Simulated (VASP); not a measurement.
# Li3Ga2: melt and quench, part 2 of 9

Wanted: a disordered model of Li3Ga2 and its electronic states. The start is a cell from a database of measured crystal structures.

VASP 6.6.1; PBEsol; plane waves and PAW (Ga, Li).

So far. Step 2 (Relax the host): The run ended after 6 ionic steps, 0.021 eV below its first step, once forces and stress met EDIFFG = -0.02.

## 3. Molecular dynamics, ensemble rescale, TEBEG 2500

System of this step: Li3Ga2. It takes space group R-3m (No. 166, trigonal). Conventional cell: a = 4.422 Å, b = 4.422 Å, c = 14.183 Å, α = 90.00°, β = 90.00°, γ = 120.00°. Ga has 5 Li at 2.70 to 2.87 Å and 3 Ga at 2.74 Å nearest. Nearest to Li lie 6 Li at 2.74 Å and 2 Ga at 2.87 Å. Li has 4 Ga at 2.70 to 2.85 Å and 4 Li at 2.74 Å nearest. Farther neighbours are not listed.

Few k-points, a looser threshold and, at fixed cell, a modest cutoff make many steps affordable, at some cost in the accuracy of forces and more in that of pressure. The electronic smearing is set to the highest ionic temperature of the stage, and to no less than 300 K.

File INCAR:

```
SYSTEM = Li3Ga2
PREC = Normal
ENCUT = 220
EDIFF = 1E-04
NELM = 120
ISMEAR = -1
SIGMA = 0.2154
LREAL = Auto
ALGO = VeryFast
GGA = PS
LWAVE = .FALSE.
LCHARG = .FALSE.
NCORE = 4
IBRION = 0
NSW = 150
POTIM = 1
TEBEG = 2500
TEEND = 2500
ISYM = 0
ISIF = 2
NELMIN = 4
MAXMIX = 40
NBLOCK = 5
RANDOM_SEED = 927944 0 0
NWRITE = 1
MDALGO = 0
SMASS = -1
```

File POSCAR:

```
Li3Ga2
1.0
    4.4220494838      2.5530714599      9.4556652814
   -4.4220494838      2.5530714599      9.4556652814
    0.0000000000     -5.1061429198      9.4556652814
Ga Li
16 24
Direct
    0.1010573603      0.1010573603      0.1010573603
    0.1010573603      0.1010573603      0.6010573603
    0.1010573603      0.6010573603      0.1010573603
    0.1010573603      0.6010573603      0.6010573603
    0.6010573603      0.1010573603      0.1010573603
    0.6010573603      0.1010573603      0.6010573603
    0.6010573603      0.6010573603      0.1010573603
    0.6010573603      0.6010573603      0.6010573603
    0.3989426397      0.3989426397      0.3989426397
    0.3989426397      0.3989426397      0.8989426397
    0.3989426397      0.8989426397      0.3989426397
    0.3989426397      0.8989426397      0.8989426397
    0.8989426397      0.3989426397      0.3989426397
    0.8989426397      0.3989426397      0.8989426397
    0.8989426397      0.8989426397      0.3989426397
    0.8989426397      0.8989426397      0.8989426397
    0.0000000000      0.0000000000      0.0000000000
    0.0000000000      0.0000000000      0.5000000000
    0.0000000000      0.5000000000      0.0000000000
    0.0000000000      0.5000000000      0.5000000000
    0.5000000000      0.0000000000      0.0000000000
    0.5000000000      0.0000000000      0.5000000000
    0.5000000000      0.5000000000      0.0000000000
    0.5000000000      0.5000000000      0.5000000000
    0.2983372519      0.2983372519      0.2983372519
    0.2983372519      0.2983372519      0.7983372519
    0.2983372519      0.7983372519      0.2983372519
    0.2983372519      0.7983372519      0.7983372519
    0.7983372519      0.2983372519      0.2983372519
    0.7983372519      0.2983372519      0.7983372519
    0.7983372519      0.7983372519      0.2983372519
    0.7983372519      0.7983372519      0.7983372519
    0.2016627481      0.2016627481      0.2016627481
    0.2016627481      0.2016627481      0.7016627481
    0.2016627481      0.7016627481      0.2016627481
    0.2016627481      0.7016627481      0.7016627481
    0.7016627481      0.2016627481      0.2016627481
    0.7016627481      0.2016627481      0.7016627481
    0.7016627481      0.7016627481      0.2016627481
    0.7016627481      0.7016627481      0.7016627481
```

File KPOINTS:

```
Automatic mesh
0
Gamma
2 2 2
0 0 0
```

Potentials, in the order of the species: Ga and Li (PBE family, release 64).

Run with:

```console
mpirun -np 4 vasp_std
```

Log:

```text
[banner, memory and clock lines left out]
running    4 mpi-ranks, on    1 nodes
 distrk:  each k-point on    4 cores,    1 groups
 distr:  one band on    4 cores,    1 groups

 POSCAR found type information on POSCAR GaLi
 POSCAR found :  2 types and      40 ions
 [... a notice as in an earlier step ...]

 LDA part: xc-table for (Slater+PW92), standard interpolation
 POSCAR, INCAR and KPOINTS ok, starting setup
 FFT: planning ... GRIDC
 FFT: planning ... GRID_SOFT
 FFT: planning ... GRID
 WAVECAR not read
 prediction of wavefunctions initialized - no I/O
 entering main loop
       N       E                     dE             d eps       ncg     rms          rms(c)
RMM:   1     0.138934317395E+03    0.13893E+03   -0.96271E+03   456   0.397E+02
RMM:   2    -0.534678952308E+02   -0.19240E+03   -0.18734E+03   456   0.879E+01
RMM:   3    -0.954704358068E+02   -0.42003E+02   -0.40864E+02   456   0.352E+01
RMM:   4    -0.107930580381E+03   -0.12460E+02   -0.96039E+01   456   0.214E+01
RMM:   5    -0.111702948658E+03   -0.37724E+01   -0.29426E+01   456   0.109E+01
RMM:   6    -0.113062580894E+03   -0.13596E+01   -0.11068E+01   456   0.629E+00
RMM:   7    -0.113576208916E+03   -0.51363E+00   -0.44512E+00   456   0.363E+00
RMM:   8    -0.113782127446E+03   -0.20592E+00   -0.18311E+00   456   0.219E+00
RMM:   9    -0.113893190432E+03   -0.11106E+00   -0.10269E+00   992   0.130E+00
RMM:  10    -0.113925747327E+03   -0.32557E-01   -0.28496E-01   986   0.565E-01
RMM:  11    -0.113931283521E+03   -0.55362E-02   -0.42264E-02   977   0.256E-01
RMM:  12    -0.113932427256E+03   -0.11437E-02   -0.10193E-02   930   0.109E-01    0.995E+00
RMM:  13    -0.113226050097E+03    0.70638E+00   -0.34758E-01  1137   0.135E+00    0.564E+00
RMM:  14    -0.112869886744E+03    0.35616E+00   -0.44746E-01  1194   0.170E+00    0.706E-01
RMM:  15    -0.112857154585E+03    0.12732E-01   -0.41394E-02   926   0.430E-01    0.143E-01
RMM:  16    -0.112856726021E+03    0.42856E-03   -0.33570E-03   954   0.159E-01    0.850E-02
RMM:  17    -0.112856753701E+03   -0.27679E-04   -0.68187E-04   922   0.618E-02
      1 T=  2500. E= -.10025383E+03 F= -.11285675E+03 E0= -.11216856E+03  EK= 0.12603E+02 SP= 0.00E+00 SK= 0.00E+00
 bond charge predicted
       N       E                     dE             d eps       ncg     rms          rms(c)
RMM:   1    -0.112824039743E+03    0.32686E-01   -0.83240E-01   912   0.252E+00    0.208E-01
RMM:   2    -0.112829006445E+03   -0.49667E-02   -0.92686E-02   917   0.105E+00    0.126E-01
RMM:   3    -0.112829115211E+03   -0.10877E-03   -0.19385E-02   948   0.426E-01    0.391E-02
RMM:   4    -0.112829492976E+03   -0.37776E-03   -0.45556E-03  1036   0.248E-01    0.242E-02
RMM:   5    -0.112829564770E+03   -0.71794E-04   -0.10615E-03   892   0.969E-02    0.101E-02
RMM:   6    -0.112829586648E+03   -0.21878E-04   -0.27928E-04   709   0.546E-02
      2 T=  2495. E= -.10025419E+03 F= -.11282959E+03 E0= -.11214154E+03  EK= 0.12575E+02 SP= 0.00E+00 SK= 0.00E+00
[... from here on, the cycles between the ionic steps are left out ...]
      3 T=  2477. E= -.10025468E+03 F= -.11274372E+03 E0= -.11205489E+03  EK= 0.12489E+02 SP= 0.00E+00 SK= 0.00E+00
      5 T=  2409. E= -.10025417E+03 F= -.11240050E+03 E0= -.11170756E+03  EK= 0.12146E+02 SP= 0.00E+00 SK= 0.00E+00
      7 T=  2439. E= -.99539777E+02 F= -.11183347E+03 E0= -.11113284E+03  EK= 0.12294E+02 SP= 0.00E+00 SK= 0.00E+00
      9 T=  2286. E= -.99538945E+02 F= -.11106360E+03 E0= -.11035196E+03  EK= 0.11525E+02 SP= 0.00E+00 SK= 0.00E+00
     11 T=  2500. E= -.97542728E+02 F= -.11014565E+03 E0= -.10942039E+03  EK= 0.12603E+02 SP= 0.00E+00 SK= 0.00E+00
     13 T=  2285. E= -.97517492E+02 F= -.10903752E+03 E0= -.10829535E+03  EK= 0.11520E+02 SP= 0.00E+00 SK= 0.00E+00
     15 T=  2058. E= -.97516090E+02 F= -.10789241E+03 E0= -.10713232E+03  EK= 0.10376E+02 SP= 0.00E+00 SK= 0.00E+00
     17 T=  2386. E= -.94687122E+02 F= -.10671418E+03 E0= -.10593522E+03  EK= 0.12027E+02 SP= 0.00E+00 SK= 0.00E+00
     19 T=  2157. E= -.94686058E+02 F= -.10556209E+03 E0= -.10476447E+03  EK= 0.10876E+02 SP= 0.00E+00 SK= 0.00E+00
     21 T=  2500. E= -.91973509E+02 F= -.10457644E+03 E0= -.10376261E+03  EK= 0.12603E+02 SP= 0.00E+00 SK= 0.00E+00
     23 T=  2326. E= -.91941031E+02 F= -.10366925E+03 E0= -.10284038E+03  EK= 0.11728E+02 SP= 0.00E+00 SK= 0.00E+00
     25 T=  2188. E= -.91941222E+02 F= -.10297096E+03 E0= -.10213030E+03  EK= 0.11030E+02 SP= 0.00E+00 SK= 0.00E+00
     27 T=  2452. E= -.90083899E+02 F= -.10244631E+03 E0= -.10159628E+03  EK= 0.12362E+02 SP= 0.00E+00 SK= 0.00E+00
     29 T=  2375. E= -.90084663E+02 F= -.10205691E+03 E0= -.10119952E+03  EK= 0.11972E+02 SP= 0.00E+00 SK= 0.00E+00
     31 T=  2500. E= -.89182605E+02 F= -.10178553E+03 E0= -.10092271E+03  EK= 0.12603E+02 SP= 0.00E+00 SK= 0.00E+00
     33 T=  2459. E= -.89180858E+02 F= -.10157859E+03 E0= -.10071171E+03  EK= 0.12398E+02 SP= 0.00E+00 SK= 0.00E+00
     35 T=  2426. E= -.89181103E+02 F= -.10141206E+03 E0= -.10054228E+03  EK= 0.12231E+02 SP= 0.00E+00 SK= 0.00E+00
     37 T=  2486. E= -.88734732E+02 F= -.10126669E+03 E0= -.10039473E+03  EK= 0.12532E+02 SP= 0.00E+00 SK= 0.00E+00
     39 T=  2459. E= -.88734706E+02 F= -.10113155E+03 E0= -.10025769E+03  EK= 0.12397E+02 SP= 0.00E+00 SK= 0.00E+00
     41 T=  2500. E= -.88405265E+02 F= -.10100819E+03 E0= -.10013232E+03  EK= 0.12603E+02 SP= 0.00E+00 SK= 0.00E+00
     43 T=  2477. E= -.88404898E+02 F= -.10089304E+03 E0= -.10001476E+03  EK= 0.12488E+02 SP= 0.00E+00 SK= 0.00E+00
     45 T=  2455. E= -.88405109E+02 F= -.10078221E+03 E0= -.99900982E+02  EK= 0.12377E+02 SP= 0.00E+00 SK= 0.00E+00
     47 T=  2488. E= -.88122558E+02 F= -.10066519E+03 E0= -.99780375E+02  EK= 0.12543E+02 SP= 0.00E+00 SK= 0.00E+00
     49 T=  2461. E= -.88122801E+02 F= -.10052758E+03 E0= -.99638470E+02  EK= 0.12405E+02 SP= 0.00E+00 SK= 0.00E+00
     51 T=  2500. E= -.87755695E+02 F= -.10035862E+03 E0= -.99464438E+02  EK= 0.12603E+02 SP= 0.00E+00 SK= 0.00E+00
     53 T=  2458. E= -.87755022E+02 F= -.10014444E+03 E0= -.99244212E+02  EK= 0.12389E+02 SP= 0.00E+00 SK= 0.00E+00
     55 T=  2406. E= -.87754894E+02 F= -.99884607E+02 E0= -.98977426E+02  EK= 0.12130E+02 SP= 0.00E+00 SK= 0.00E+00
     57 T=  2469. E= -.87134547E+02 F= -.99580813E+02 E0= -.98665799E+02  EK= 0.12446E+02 SP= 0.00E+00 SK= 0.00E+00
     59 T=  2402. E= -.87134134E+02 F= -.99240967E+02 E0= -.98317493E+02  EK= 0.12107E+02 SP= 0.00E+00 SK= 0.00E+00
     61 T=  2500. E= -.86290413E+02 F= -.98893339E+02 E0= -.97961257E+02  EK= 0.12603E+02 SP= 0.00E+00 SK= 0.00E+00
     63 T=  2432. E= -.86286791E+02 F= -.98546568E+02 E0= -.97605736E+02  EK= 0.12260E+02 SP= 0.00E+00 SK= 0.00E+00
     65 T=  2371. E= -.86286349E+02 F= -.98238463E+02 E0= -.97289250E+02  EK= 0.11952E+02 SP= 0.00E+00 SK= 0.00E+00
     67 T=  2477. E= -.85502810E+02 F= -.97990346E+02 E0= -.97033007E+02  EK= 0.12488E+02 SP= 0.00E+00 SK= 0.00E+00
     69 T=  2442. E= -.85502665E+02 F= -.97812831E+02 E0= -.96847511E+02  EK= 0.12310E+02 SP= 0.00E+00 SK= 0.00E+00
     71 T=  2500. E= -.85117015E+02 F= -.97719942E+02 E0= -.96746813E+02  EK= 0.12603E+02 SP= 0.00E+00 SK= 0.00E+00
     73 T=  2497. E= -.85117100E+02 F= -.97704524E+02 E0= -.96723642E+02  EK= 0.12587E+02 SP= 0.00E+00 SK= 0.00E+00
     75 T=  2506. E= -.85117486E+02 F= -.97750517E+02 E0= -.96762123E+02  EK= 0.12633E+02 SP= 0.00E+00 SK= 0.00E+00
     77 T=  2509. E= -.85186035E+02 F= -.97832079E+02 E0= -.96836629E+02  EK= 0.12646E+02 SP= 0.00E+00 SK= 0.00E+00
     79 T=  2526. E= -.85186596E+02 F= -.97918109E+02 E0= -.96916208E+02  EK= 0.12732E+02 SP= 0.00E+00 SK= 0.00E+00
     81 T=  2500. E= -.85374976E+02 F= -.97977902E+02 E0= -.96970294E+02  EK= 0.12603E+02 SP= 0.00E+00 SK= 0.00E+00
     83 T=  2502. E= -.85375167E+02 F= -.97988425E+02 E0= -.96976011E+02  EK= 0.12613E+02 SP= 0.00E+00 SK= 0.00E+00
     85 T=  2492. E= -.85375218E+02 F= -.97936556E+02 E0= -.96920378E+02  EK= 0.12561E+02 SP= 0.00E+00 SK= 0.00E+00
     87 T=  2487. E= -.85283099E+02 F= -.97820885E+02 E0= -.96802223E+02  EK= 0.12538E+02 SP= 0.00E+00 SK= 0.00E+00
     89 T=  2455. E= -.85282525E+02 F= -.97657134E+02 E0= -.96637509E+02  EK= 0.12375E+02 SP= 0.00E+00 SK= 0.00E+00
     91 T=  2500. E= -.84878540E+02 F= -.97481466E+02 E0= -.96462551E+02  EK= 0.12603E+02 SP= 0.00E+00 SK= 0.00E+00
     93 T=  2471. E= -.84876956E+02 F= -.97333295E+02 E0= -.96316713E+02  EK= 0.12456E+02 SP= 0.00E+00 SK= 0.00E+00
     95 T=  2457. E= -.84876273E+02 F= -.97260155E+02 E0= -.96247169E+02  EK= 0.12384E+02 SP= 0.00E+00 SK= 0.00E+00
     97 T=  2506. E= -.84660454E+02 F= -.97295875E+02 E0= -.96287144E+02  EK= 0.12635E+02 SP= 0.00E+00 SK= 0.00E+00
     99 T=  2537. E= -.84660680E+02 F= -.97447942E+02 E0= -.96443379E+02  EK= 0.12787E+02 SP= 0.00E+00 SK= 0.00E+00
    101 T=  2500. E= -.85096027E+02 F= -.97698954E+02 E0= -.96697710E+02  EK= 0.12603E+02 SP= 0.00E+00 SK= 0.00E+00
    103 T=  2561. E= -.85095717E+02 F= -.98006598E+02 E0= -.97007319E+02  EK= 0.12911E+02 SP= 0.00E+00 SK= 0.00E+00
    105 T=  2623. E= -.85096628E+02 F= -.98321579E+02 E0= -.97322913E+02  EK= 0.13225E+02 SP= 0.00E+00 SK= 0.00E+00
    107 T=  2524. E= -.85858352E+02 F= -.98582905E+02 E0= -.97583831E+02  EK= 0.12725E+02 SP= 0.00E+00 SK= 0.00E+00
    109 T=  2558. E= -.85858771E+02 F= -.98753174E+02 E0= -.97753244E+02  EK= 0.12894E+02 SP= 0.00E+00 SK= 0.00E+00
    111 T=  2500. E= -.86202789E+02 F= -.98805716E+02 E0= -.97805032E+02  EK= 0.12603E+02 SP= 0.00E+00 SK= 0.00E+00
    113 T=  2486. E= -.86202688E+02 F= -.98734170E+02 E0= -.97733330E+02  EK= 0.12531E+02 SP= 0.00E+00 SK= 0.00E+00
    115 T=  2450. E= -.86202291E+02 F= -.98551246E+02 E0= -.97551154E+02  EK= 0.12349E+02 SP= 0.00E+00 SK= 0.00E+00
    117 T=  2471. E= -.85821272E+02 F= -.98278785E+02 E0= -.97280443E+02  EK= 0.12458E+02 SP= 0.00E+00 SK= 0.00E+00
    119 T=  2405. E= -.85820702E+02 F= -.97945837E+02 E0= -.96950039E+02  EK= 0.12125E+02 SP= 0.00E+00 SK= 0.00E+00
    121 T=  2500. E= -.84992835E+02 F= -.97595761E+02 E0= -.96602783E+02  EK= 0.12603E+02 SP= 0.00E+00 SK= 0.00E+00
    123 T=  2432. E= -.84989164E+02 F= -.97248854E+02 E0= -.96258475E+02  EK= 0.12260E+02 SP= 0.00E+00 SK= 0.00E+00
    125 T=  2374. E= -.84988498E+02 F= -.96954577E+02 E0= -.95966002E+02  EK= 0.11966E+02 SP= 0.00E+00 SK= 0.00E+00
    127 T=  2482. E= -.84235337E+02 F= -.96746550E+02 E0= -.95758767E+02  EK= 0.12511E+02 SP= 0.00E+00 SK= 0.00E+00
    129 T=  2461. E= -.84235308E+02 F= -.96640028E+02 E0= -.95651972E+02  EK= 0.12405E+02 SP= 0.00E+00 SK= 0.00E+00
    131 T=  2500. E= -.84038233E+02 F= -.96641160E+02 E0= -.95651820E+02  EK= 0.12603E+02 SP= 0.00E+00 SK= 0.00E+00
    133 T=  2517. E= -.84039033E+02 F= -.96725371E+02 E0= -.95733800E+02  EK= 0.12686E+02 SP= 0.00E+00 SK= 0.00E+00
    135 T=  2541. E= -.84039860E+02 F= -.96848236E+02 E0= -.95853598E+02  EK= 0.12808E+02 SP= 0.00E+00 SK= 0.00E+00
    137 T=  2510. E= -.84305173E+02 F= -.96958408E+02 E0= -.95960095E+02  EK= 0.12653E+02 SP= 0.00E+00 SK= 0.00E+00
    139 T=  2520. E= -.84305911E+02 F= -.97010383E+02 E0= -.96008118E+02  EK= 0.12704E+02 SP= 0.00E+00 SK= 0.00E+00
    141 T=  2500. E= -.84360802E+02 F= -.96963729E+02 E0= -.95957510E+02  EK= 0.12603E+02 SP= 0.00E+00 SK= 0.00E+00
    143 T=  2466. E= -.84360909E+02 F= -.96793546E+02 E0= -.95783603E+02  EK= 0.12433E+02 SP= 0.00E+00 SK= 0.00E+00
    145 T=  2408. E= -.84360328E+02 F= -.96501315E+02 E0= -.95488013E+02  EK= 0.12141E+02 SP= 0.00E+00 SK= 0.00E+00
    147 T=  2462. E= -.83715007E+02 F= -.96124051E+02 E0= -.95107765E+02  EK= 0.12409E+02 SP= 0.00E+00 SK= 0.00E+00
    149 T=  2388. E= -.83712748E+02 F= -.95750679E+02 E0= -.94731908E+02  EK= 0.12038E+02 SP= 0.00E+00 SK= 0.00E+00
Information: wavefunction orthogonal band   55  0.8920
Information: wavefunction orthogonal band   56  0.8854
Information: wavefunction orthogonal band   55  0.8947
Information: wavefunction orthogonal band   56  0.8809
Information: wavefunction orthogonal band   57  0.8572
Information: wavefunction orthogonal band   56  0.8378
Information: wavefunction orthogonal band   57  0.8897
 bond charge predicted
 prediction of wavefunctions
       N       E                     dE             d eps       ncg     rms          rms(c)
RMM:   1    -0.956100363939E+02    0.14064E+00   -0.81688E-03  1005   0.152E-01    0.845E-03
RMM:   2    -0.956101797248E+02   -0.14333E-03   -0.14282E-03  1020   0.770E-02    0.283E-03
RMM:   3    -0.956101989851E+02   -0.19260E-04   -0.19965E-04   638   0.297E-02    0.163E-03
RMM:   4    -0.956102036568E+02   -0.46717E-05   -0.45713E-05   506   0.145E-02
    150 T=  2360. E= -.83711719E+02 F= -.95610204E+02 E0= -.94590462E+02  EK= 0.11898E+02 SP= 0.00E+00 SK= 0.00E+00
Information: wavefunction orthogonal band   56  0.8575
Information: wavefunction orthogonal band   54  0.8927
 bond charge predicted
 prediction of wavefunctions
 wavefunctions rotated
```

Wall time 10 min (4 MPI ranks of AMD EPYC 9R45, shared host); peak memory 0.69 GiB; 40 min of CPU time.

## Rerun: the k mesh of a metal's dynamics

The dynamics in step 3 has a 2×2×2 mesh on 40 atoms. A supercell needs fewer k points than a small cell, but a metal's forces depend on its Fermi surface, which so few points may not resolve. VASP doesn't warn of that. Single points on the positions of the run's POSCAR and of its CONTCAR, with a tighter EDIFF, measure it:

| k mesh | r.m.s. force error at CONTCAR (meV/Å) | energy at CONTCAR less that at POSCAR (meV/atom) | wall time |
| --- | --- | --- | --- |
| 2×2×2 | 30.3 | 431.2 | 58 s on 4 ranks, 2 runs |
| 3×3×3 | 7.8 | 439.4 | 79 s on 4 ranks, 2 runs |
| 4×4×4 | 2.6 | 441.2 | 5.1 min on 4 ranks, 2 runs |
| 5×5×5 | 0.6 | 441.1 | 7.3 min on 4 ranks, 2 runs |
| 6×6×6 | reference | 440.9 | 7.6 min on 4 ranks, 2 runs |

On the first mesh the force components are off by 30 meV/Å (2.7 % of the r.m.s. force), and the energy difference by 9.8 meV/atom. On 4×4×4 those errors are 2.6 meV/Å (0.24 % of the r.m.s. force) and 0.3 meV/atom.

Below, "first run" is the dynamics in step 3. The rerun repeats the dynamics from the same start on the 4×4×4 mesh. Changes from the first run's INCAR to the rerun's:

```diff
+KPAR = 4
```

The rerun's KPOINTS:

```
Automatic mesh
0
Gamma
4 4 4
0 0 0
```

KPAR sets how the ranks divide the work, and VASP may round the number of bands up to suit it. The runs side by side (means are over each run's second half):

| run | k mesh | mean temperature (K) | mean potential energy above the first step (meV/atom) | wall time |
| --- | --- | --- | --- | --- |
| first run | 2×2×2 | 2489 | 384.4 | 10 min on 4 ranks |
| the same again | 2×2×2 | 2489 | 384.4 | 19 min on 4 ranks |
| rerun | 4×4×4 | 2488 | 387.9 | 22 min on 16 ranks |

The first run was on 4 MPI ranks of AMD EPYC 9R45 (Zen 5), shared host. The later ones used another build of VASP 6.6.1, on AMD EPYC (Zen 3 and Zen 4) in virtual machines on shared hosts, so their times compare only roughly.

The mean temperature goes from 2489 to 2488 K and the mean potential energy above the first step goes from 384.4 to 387.9 meV/atom. Values from runs this short scatter by chance, so the single points are the cleaner test. An error of the size that they show can bias averages and structure, though runs this short can't measure by how much. Later steps weren't repeated from the new trajectory.

(Part 2 of 9 ends here.)

[Lines on the potential files, build, host, timing and source positions are cut from VASP's logs without a mark.]

[Logs are printed without paths, hosts, clocks, repeated set-up lines and the standing remarks that a program may print on its own settings, such as how far it seeks lower states.]

[Hosts, paths, dates, database ids (printed as entryN), source tags and the programs' standing remarks are cut or masked in the printed files.]

[Runs that stopped without an error message from VASP are left out.]
